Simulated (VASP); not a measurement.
# The low-index faces of Ti, part 2 of 5

How do surface energy, work function and relaxation of Ti depend on the face?

VASP 6.6.1; PBEsol; plane waves and PAW (Ti).

So far. Step 3 (The bulk reference, job self-consistent run, k-mesh …): The run ends at a pressure of 0.01 GPa.

### 4. Relaxing the slab, 8 atoms, face Ti(0001)

System of this step: Ti(0001). The cell holds 8 atoms: 8 Ti. Cell: a = 2.892 Å, b = 2.892 Å, c = 30.987 Å, α = 90.0°, β = 90.0°, γ = 60.0°. It derives from Ti. 8 layers of hcp Ti, cut at this functional's lattice. Vacuum lies along c.

All atoms relax at the fixed cell.

INCAR reads:

```
SYSTEM = Ti
PREC = Normal
ENCUT = 320
EDIFF = 1E-05
NELM = 120
ISMEAR = 1
SIGMA = 0.15
LREAL = .FALSE.
ALGO = Fast
GGA = PS
NBANDS = 24
LASPH = .TRUE.
LORBIT = 11
LWAVE = .FALSE.
LCHARG = .FALSE.
KPAR = 4
IBRION = 2
NSW = 40
ISIF = 2
EDIFFG = -0.03
POTIM = 0.4
MAXMIX = 40
```

POSCAR reads:

```
Ti
1.0
    2.8915114989      0.0000000000      0.0000000000
    1.4457557494      2.5041224134      0.0000000000
    0.0000000000      0.0000000000     30.9874539436
Ti
8
Direct
    0.6666666700      0.6666666700      0.2420334400
    0.0000000000      0.0000000000      0.3157381700
    0.6666666700      0.6666666700      0.3894429000
    0.0000000000      0.0000000000      0.4631476300
    0.6666666700      0.6666666700      0.5368523700
    0.0000000000      0.0000000000      0.6105571000
    0.6666666700      0.6666666700      0.6842618300
    0.0000000000      0.0000000000      0.7579665600
```

KPOINTS reads:

```
Automatic mesh
0
Gamma
12 12 1
0 0 0
```

PAW data sets: Ti (PBE family, release 64).

Started as:

```console
$ mpirun -np 4 vasp_std
```

The log of the run:

```text
[banner, memory and clock lines left out]
running    4 mpi-ranks, on    1 nodes
 distrk:  each k-point on    1 cores,    4 groups
 distr:  one band on    1 cores,    1 groups

 POSCAR found type information on POSCAR Ti
 POSCAR found :  1 types and       8 ions
 [... a notice as in an earlier step ...]

 LDA part: xc-table for (Slater+PW92), standard interpolation
 POSCAR, INCAR and KPOINTS ok, starting setup
 FFT: planning ... GRIDC
 FFT: planning ... GRID_SOFT
 FFT: planning ... GRID
 WAVECAR not read
 entering main loop
       N       E                     dE             d eps       ncg     rms          rms(c)
DAV:   1     0.108806968351E+03    0.10881E+03   -0.78616E+03   912   0.746E+02
DAV:   2    -0.583560524621E+02   -0.16716E+03   -0.15629E+03  1016   0.197E+02
DAV:   3    -0.746679068642E+02   -0.16312E+02   -0.15280E+02  1312   0.615E+01
DAV:   4    -0.755690541756E+02   -0.90115E+00   -0.86593E+00  1432   0.150E+01
DAV:   5    -0.755965234618E+02   -0.27469E-01   -0.27341E-01  1352   0.251E+00    0.337E+01
RMM:   6    -0.102500360003E+03   -0.26904E+02   -0.51280E+01  1431   0.828E+01    0.228E+01
RMM:   7    -0.109193360373E+03   -0.66930E+01   -0.10278E+02  1184   0.608E+01    0.240E+01
RMM:   8    -0.642648307188E+02    0.44929E+02   -0.33212E+01   980   0.362E+01    0.958E+00
RMM:   9    -0.642085149437E+02    0.56316E-01   -0.16022E+01  1123   0.135E+01    0.625E+00
RMM:  10    -0.664338936499E+02   -0.22254E+01   -0.15766E+01  1247   0.147E+01    0.722E+00
RMM:  11    -0.649265616158E+02    0.15073E+01   -0.38537E+00  1117   0.650E+00    0.615E+00
RMM:  12    -0.666434425234E+02   -0.17169E+01   -0.40550E+00  1265   0.543E+00    0.891E+00
RMM:  13    -0.645195885010E+02    0.21239E+01   -0.33153E+00  1109   0.575E+00    0.578E+00
RMM:  14    -0.641728873016E+02    0.34670E+00   -0.66057E+00  1245   0.757E+00    0.222E+00
RMM:  15    -0.642724261521E+02   -0.99539E-01   -0.16360E+00  1112   0.483E+00    0.283E+00
RMM:  16    -0.642638906116E+02    0.85355E-02   -0.94275E-01  1086   0.389E+00    0.220E+00
RMM:  17    -0.642255742361E+02    0.38316E-01   -0.30043E-01  1231   0.127E+00    0.174E+00
RMM:  18    -0.642781950781E+02   -0.52621E-01   -0.73200E-02  1164   0.830E-01    0.225E+00
RMM:  19    -0.641787566492E+02    0.99438E-01   -0.39906E-01  1213   0.160E+00    0.346E-01
RMM:  20    -0.641892987379E+02   -0.10542E-01   -0.84008E-02  1200   0.492E-01    0.450E-01
RMM:  21    -0.641982938438E+02   -0.89951E-02   -0.60160E-02  1295   0.242E-01    0.582E-01
RMM:  22    -0.642224407913E+02   -0.24147E-01   -0.89790E-02  1175   0.307E-01    0.951E-01
RMM:  23    -0.642256789351E+02   -0.32381E-02   -0.34865E-02  1276   0.142E-01    0.993E-01
RMM:  24    -0.642286542202E+02   -0.29753E-02   -0.12383E-02  1118   0.707E-02    0.103E+00
RMM:  25    -0.641979711904E+02    0.30683E-01   -0.44235E-02  1517   0.555E-01    0.373E-01
RMM:  26    -0.642234509047E+02   -0.25480E-01   -0.15666E-01  1577   0.861E-01    0.106E+00
RMM:  27    -0.642051199013E+02    0.18331E-01   -0.11832E-02  1341   0.319E-01    0.687E-01
RMM:  28    -0.641956989431E+02    0.94210E-02   -0.25797E-02  1488   0.509E-01    0.110E-01
RMM:  29    -0.641961507048E+02   -0.45176E-03   -0.36074E-03  1212   0.118E-01    0.805E-02
RMM:  30    -0.641972687374E+02   -0.11180E-02   -0.40524E-03  1242   0.116E-01    0.181E-01
RMM:  31    -0.641966970960E+02    0.57164E-03   -0.11073E-03  1037   0.977E-02    0.842E-02
RMM:  32    -0.641971466950E+02   -0.44960E-03   -0.91702E-04  1110   0.515E-02    0.120E-01
RMM:  33    -0.641971207880E+02    0.25907E-04   -0.40767E-04   936   0.395E-02    0.127E-01
RMM:  34    -0.641970564661E+02    0.64322E-04   -0.37088E-04   998   0.438E-02    0.136E-01
RMM:  35    -0.641967601691E+02    0.29630E-03   -0.37182E-04  1077   0.471E-02    0.931E-02
RMM:  36    -0.641966366419E+02    0.12353E-03   -0.42154E-04  1133   0.439E-02    0.436E-02
RMM:  37    -0.641966399793E+02   -0.33374E-05   -0.29723E-04  1097   0.399E-02    0.111E-02
RMM:  38    -0.641966584445E+02   -0.18465E-04   -0.29761E-05   688   0.168E-02    0.185E-02
RMM:  39    -0.641966676817E+02   -0.92371E-05   -0.11200E-05   627   0.126E-02
|                                                                             |
|               ----> ADVICE to this user running VASP <----                  |
|                                                                             |
|     Your highest band is occupied at some k-points! Unless you are          |
|     performing a calculation for an insulator or semiconductor, without     |
|     unoccupied bands, you have included TOO FEW BANDS!! Please increase     |
|     the parameter NBANDS in file INCAR to ensure that the highest band      |
|     is unoccupied at all k-points. It is always recommended to include      |
|     a few unoccupied bands to accelerate the convergence of                 |
|     molecular-dynamics runs (even for insulators or semiconductors),        |
|     since the presence of unoccupied bands improves wavefunction            |
|     prediction and helps to suppress 'band-crossings'.                      |
|                                                                             |

   1 F= -.64196668E+02 E0= -.64196147E+02  d E =-.641967E+02
 curvature:   0.00 expect dE= 0.000E+00 dE for cont linesearch  0.000E+00
 trial: gam= 0.00000 g(F)=  0.607E-01 g(S)=  0.000E+00 ort = 0.000E+00 (trialstep = 0.100E+01)
 search vector abs. value=  0.607E-01
 bond charge predicted
       N       E                     dE             d eps       ncg     rms          rms(c)
DAV:   1    -0.642613050838E+02   -0.64647E-01   -0.19883E+00  1152   0.633E+00    0.586E-01
RMM:   2    -0.642725815668E+02   -0.11276E-01   -0.34548E-02   954   0.121E+00    0.851E-01
RMM:   3    -0.642591455122E+02    0.13436E-01   -0.17436E-02   976   0.632E-01    0.512E-01
RMM:   4    -0.642625791660E+02   -0.34337E-02   -0.19842E-02   993   0.522E-01    0.401E-01
RMM:   5    -0.642765519862E+02   -0.13973E-01   -0.27091E-02  1134   0.576E-01    0.764E-01
RMM:   6    -0.642702456762E+02    0.63063E-02   -0.22759E-03  1077   0.206E-01    0.621E-01
RMM:   7    -0.642570379130E+02    0.13208E-01   -0.11306E-02  1128   0.332E-01    0.166E-01
RMM:   8    -0.642566107560E+02    0.42716E-03   -0.16047E-03  1114   0.130E-01    0.148E-01
RMM:   9    -0.642574235239E+02   -0.81277E-03   -0.30776E-04  1108   0.656E-02    0.225E-01
RMM:  10    -0.642574049719E+02    0.18552E-04   -0.27766E-04  1037   0.527E-02    0.254E-01
RMM:  11    -0.642558067438E+02    0.15982E-02   -0.92053E-04  1194   0.915E-02    0.129E-01
RMM:  12    -0.642554177333E+02    0.38901E-03   -0.43016E-04  1139   0.526E-02    0.744E-02
RMM:  13    -0.642552648748E+02    0.15286E-03   -0.18177E-04  1011   0.355E-02    0.418E-02
RMM:  14    -0.642552349638E+02    0.29911E-04   -0.59210E-05   791   0.197E-02    0.327E-02
RMM:  15    -0.642552096160E+02    0.25348E-04   -0.65092E-05   854   0.204E-02    0.186E-02
RMM:  16    -0.642552066242E+02    0.29918E-05   -0.18666E-05   628   0.147E-02
|                                                                             |
|               ----> ADVICE to this user running VASP <----                  |
|                                                                             |
|     Your highest band is occupied at some k-points! Unless you are          |
|     performing a calculation for an insulator or semiconductor, without     |
|     unoccupied bands, you have included TOO FEW BANDS!! Please increase     |
|     the parameter NBANDS in file INCAR to ensure that the highest band      |
|     is unoccupied at all k-points. It is always recommended to include      |
|     a few unoccupied bands to accelerate the convergence of                 |
|     molecular-dynamics runs (even for insulators or semiconductors),        |
|     since the presence of unoccupied bands improves wavefunction            |
|     prediction and helps to suppress 'band-crossings'.                      |
|                                                                             |

   2 F= -.64255207E+02 E0= -.64255371E+02  d E =-.585389E-01
[...]
3 F= -.64303578E+02 E0= -.64303516E+02  d E =-.106911E+00
[...]
4 F= -.64311778E+02 E0= -.64312145E+02  d E =-.115111E+00
[...]
5 F= -.64312232E+02 E0= -.64312560E+02  d E =-.115564E+00
[...]
6 F= -.64313183E+02 E0= -.64313530E+02  d E =-.951353E-03
 trial-energy change:   -0.000951  1 .order   -0.000944   -0.001108   -0.000779
 step:   4.8573(harm=  4.8573)  dis= 0.01155  next Energy=   -64.314099 (dE=-0.187E-02)
 bond charge predicted
       N       E                     dE             d eps       ncg     rms          rms(c)
DAV:   1    -0.643165518997E+02   -0.33732E-02   -0.27755E-01   928   0.244E+00    0.287E-01
RMM:   2    -0.643141856190E+02    0.23663E-02   -0.41888E-03   932   0.513E-01    0.322E-02
RMM:   3    -0.643143143917E+02   -0.12877E-03   -0.14493E-03  1103   0.117E-01    0.225E-02
RMM:   4    -0.643143387668E+02   -0.24375E-04   -0.18004E-04  1098   0.511E-02    0.196E-02
RMM:   5    -0.643143488410E+02   -0.10074E-04   -0.28958E-05   707   0.213E-02    0.111E-02
RMM:   6    -0.643143567375E+02   -0.78966E-05   -0.18929E-05   640   0.152E-02
   7 F= -.64314357E+02 E0= -.64314719E+02  d E =-.212472E-02
 curvature:  -2.45 expect dE=-0.109E-03 dE for cont linesearch -0.364E-04
 trial: gam=-0.08708 g(F)=  0.444E-04 g(S)=  0.000E+00 ort = 0.107E-03 (trialstep = 0.212E+01)
 search vector abs. value=  0.316E-04
 reached required accuracy - stopping structural energy minimisation
```

It took 2.4 min on 4 MPI ranks of AMD EPYC 7R43, shared host; peak memory 0.57 GiB.

Parts of OUTCAR (step 4):

```text
  LATTYP: Found a hexagonal cell.
 ALAT       =     2.8915114989
 C/A-ratio  =    10.7166974627

 Subroutine GETGRP returns: Found 12 space group operations
 (whereof  6 operations were pure point group operations)

The static configuration has the point symmetry C_3v.
 The point group associated with its full space group is D_3d.

 Found     19 irreducible k-points:

   k-points           NKPTS =     19   k-points in BZ     NKDIM =     19   number of bands    NBANDS=     24

   dimension x,y,z NGX =    14 NGY =   14 NGZ =  140
   dimension x,y,z NGXF=    28 NGYF=   28 NGZF=  280

   ENCUT  =  320.0 eV  23.52 Ry    4.85 a.u.   4.22  4.22 45.20*2*pi/ulx,y,z

   NELECT =      32.0000    total number of electrons

 E-fermi :   0.1601

 k-point     1 :       0.0000    0.0000    0.0000
  band No.  band energies     occupation
    ...
      6      -3.1947      2.00000
      7      -2.8212      2.00000
      8      -2.6647      2.00000
      9      -0.0986      2.03497
     10      -0.0883      2.04102
     11       0.3329     -0.06913
     12       0.3756     -0.06068
     13       0.6120     -0.00017
     14       0.7273     -0.00000
     15       0.7552     -0.00000
    ...

 k-point     2 :       0.0833   -0.0000    0.0000
  band No.  band energies     occupation
    ...
      7      -2.6483      2.00000
      8      -2.5002      2.00000
      9      -0.2116      2.00255
     10      -0.1558      2.01119
     11       0.1209      1.42574
     12       0.2535      0.13973
     13       0.3851     -0.05528
     14       0.4589     -0.01640
     15       0.5947     -0.00033
     16       0.6554     -0.00003
    ...

  Total       -0.9010025     -0.9010025     -0.4274920      0.0000000      0.0000000     -0.0000000
  in kB       -6.4338391     -6.4338391     -3.0526161      0.0000000      0.0000000     -0.0000000
  external PRESSURE =      -5.3067647 kB  Pullay stress =       0.0000000 kB

  energy-cutoff  :      320.00
  volume of cell :      224.37
      direct lattice vectors                 reciprocal lattice vectors
     2.891511499  0.000000000  0.000000000     0.345839884 -0.199670750  0.000000000
     1.445755749  2.504122413  0.000000000     0.000000000  0.399341500  0.000000000
     0.000000000  0.000000000 30.987453944     0.000000000  0.000000000  0.032271125

 POSITION                                       TOTAL-FORCE (eV/Angst)
 -----------------------------------------------------------------------------------
      2.89151      1.66941      7.58224         0.000000      0.000000      0.013897
      0.00000      0.00000      9.70610        -0.000000      0.000000      0.019330
      2.89151      1.66941     12.06434        -0.000000     -0.000000      0.000492
      0.00000      0.00000     14.34873        -0.000000     -0.000000     -0.002927
      2.89151      1.66941     16.63872         0.000000      0.000000      0.002927
      0.00000      0.00000     18.92311         0.000000      0.000000     -0.000492
      2.89151      1.66941     21.28136         0.000000     -0.000000     -0.019330
      0.00000      0.00000     23.40522        -0.000000     -0.000000     -0.013897
 -----------------------------------------------------------------------------------
    total drift:                                0.000001      0.000001     -0.000060

  FREE ENERGIE OF THE ION-ELECTRON SYSTEM (eV)
  ---------------------------------------------------
  free  energy   TOTEN  =       -64.3143567375 eV

  energy  without entropy=      -64.3154438071  energy(sigma->0) =      -64.31471909

 total charge
# of ion       s       p       d       tot
------------------------------------------
    1        0.581   0.462   2.428   3.471
    2        0.582   0.638   2.465   3.685
    3        0.567   0.604   2.414   3.585
    4        0.572   0.614   2.430   3.616
    5        0.572   0.614   2.430   3.616
    6        0.567   0.604   2.414   3.585
    7        0.582   0.638   2.465   3.685
    8        0.581   0.462   2.428   3.471
--------------------------------------------------
tot          4.604   4.635  19.474  28.713

[... 1 part as in an earlier step ...]

[... 7 further parts left out ...]
```

CONTCAR:

```
Ti
   1.00000000000000
     2.8915114988999999    0.0000000000000000    0.0000000000000000
     1.4457557494000000    2.5041224134000002    0.0000000000000000
     0.0000000000000000    0.0000000000000000   30.9874539435999985
  Ti
     8
Direct
     0.6666666699999979    0.6666666699999979    0.2446873217585220
     0.0000000000000000    0.0000000000000000    0.3132267269512445
     0.6666666699999979    0.6666666699999979    0.3893298427576404
     0.0000000000000000    0.0000000000000000    0.4630496892333515
     0.6666666699999979    0.6666666699999979    0.5369503107666485
     0.0000000000000000    0.0000000000000000    0.6106701572423596
     0.6666666699999979    0.6666666699999979    0.6867732730487555
     0.0000000000000000    0.0000000000000000    0.7553126782414779
```

The run keeps the 12 symmetry operations of its start, so it cannot find a distortion of lower symmetry.

Step by step:

```
step  energy less that of the first step (eV)  largest force (eV/Å)
   1                                   0.0000                0.6672
   2                                  -0.0585                0.5119
   3                                  -0.1069                0.2904
   4                                  -0.1151                0.0942
   5                                  -0.1156                0.0623
   6                                  -0.1165                0.0428
   7                                  -0.1177                0.0193
```

The atoms that moved most (Å):

```
atom     dx     dy      dz  length
 Ti8  0.000  0.000  -0.082   0.082
 Ti1  0.000  0.000   0.082   0.082
 Ti7  0.000  0.000   0.078   0.078
 Ti2  0.000  0.000  -0.078   0.078
```

Final coordinates:

```xyz
8
Lattice="2.8915 0.0000 0.0000 1.4458 2.5041 0.0000 0.0000 0.0000 30.9875" Properties=species:S:1:pos:R:3
Ti    2.8915    1.6694    7.5822
Ti    0.0000    0.0000    9.7061
Ti    2.8915    1.6694   12.0643
Ti    0.0000    0.0000   14.3487
Ti    2.8915    1.6694   16.6387
Ti    0.0000    0.0000   18.9231
Ti    2.8915    1.6694   21.2814
Ti    0.0000    0.0000   23.4052
```

Numbers from this step:

| Item | Value |
| --- | --- |
| electronic cycles | 90 |
| electrons | 32 |
| free energy (TOTEN) | -64.3144 eV |
| energy at zero smearing | -64.3147 eV |
| Fermi energy | 0.1601 eV |

The run ended after 7 ionic steps, 0.118 eV below its first step, once the forces on the free atoms met EDIFFG = -0.03.

The program warns that the highest band is occupied in this run, so too few bands may distort its numbers.

### Rerun: too few bands

The log of the relaxation in step 4 has this warning:

```text
 -----------------------------------------------------------------------------
|                                                                             |
|               ----> ADVICE to this user running VASP <----                  |
|                                                                             |
|     Your highest band is occupied at some k-points! Unless you are          |
|     performing a calculation for an insulator or semiconductor, without     |
|     unoccupied bands, you have included TOO FEW BANDS!! Please increase     |
|     the parameter NBANDS in file INCAR to ensure that the highest band      |
|     is unoccupied at all k-points. It is always recommended to include      |
|     a few unoccupied bands to accelerate the convergence of                 |
|     molecular-dynamics runs (even for insulators or semiconductors),        |
|     since the presence of unoccupied bands improves wavefunction            |
|     prediction and helps to suppress 'band-crossings'.                      |
|                                                                             |
 -----------------------------------------------------------------------------
```

With 24 bands, the top one's occupation isn't zero at some k points. With no empty band above it, the run can't tell whether further states should be occupied. If they should, the Fermi level and all that follows from it are off.

The rerun has more bands. Changes to INCAR:

```diff
-NBANDS = 24
+NBANDS = 40
```

Started by `mpirun -np 4 vasp_std`, it ends with:

```text
DAV:   1    -0.643145620563E+02   -0.27768E-03   -0.16416E-02  1744   0.355E-01    0.719E-02
RMM:   2    -0.643144582143E+02    0.10384E-03   -0.21157E-04  1520   0.762E-02    0.297E-02
RMM:   3    -0.643144497809E+02    0.84334E-05   -0.21979E-05  1347   0.192E-02
   8 F= -.64314450E+02 E0= -.64314833E+02  d E =-.159880E-03
 trial-energy change:   -0.000160  1 .order   -0.000151   -0.000234   -0.000067
 step:   3.1694(harm=  3.1694)  dis= 0.00448  next Energy=   -64.314454 (dE=-0.164E-03)
 reached required accuracy - stopping structural energy minimisation
```

The runs of the test:

| run | bands | energy (eV) | Fermi energy (eV) | wall time |
| --- | --- | --- | --- | --- |
| first run | 24 | -64.3147 | 0.160 | 2.4 min |
| the same again | 24 | -64.3147 | 0.160 | 65 s |
| test | 32 | -64.3148 | 0.162 | 59 s |
| rerun | 40 | -64.3148 | 0.162 | 62 s |

The last two rows agree within 0.001 eV. The warning on the bands is gone from the rerun's log. The first run was on 4 MPI ranks of AMD EPYC 7R43 (Zen 3), shared host. The new runs used another build of VASP 6.6.1, on 4 MPI ranks of AMD EPYC (Zen 5) in a virtual machine, shared host.

The energy goes from -64.3147 to -64.3148 eV and the Fermi energy goes from 0.160 to 0.162 eV. The other numbers above are still those of the first settings.

(Continued in part 3 of 5.)

[Lines on the potential files, build, host, timing and source positions are cut from VASP's logs without a mark.]

[Logs are printed without paths, hosts, clocks, repeated set-up lines and the standing remarks that a program may print on its own settings, such as how far it seeks lower states.]

[Hosts, paths, dates, database ids (printed as entryN), source tags and the programs' standing remarks are cut or masked in the printed files.]

[Runs that stopped without an error message from VASP are left out.]

[In band tables of VASP the shares of atoms and orbitals are scaled to a sum of 1 inside the atoms' spheres.]
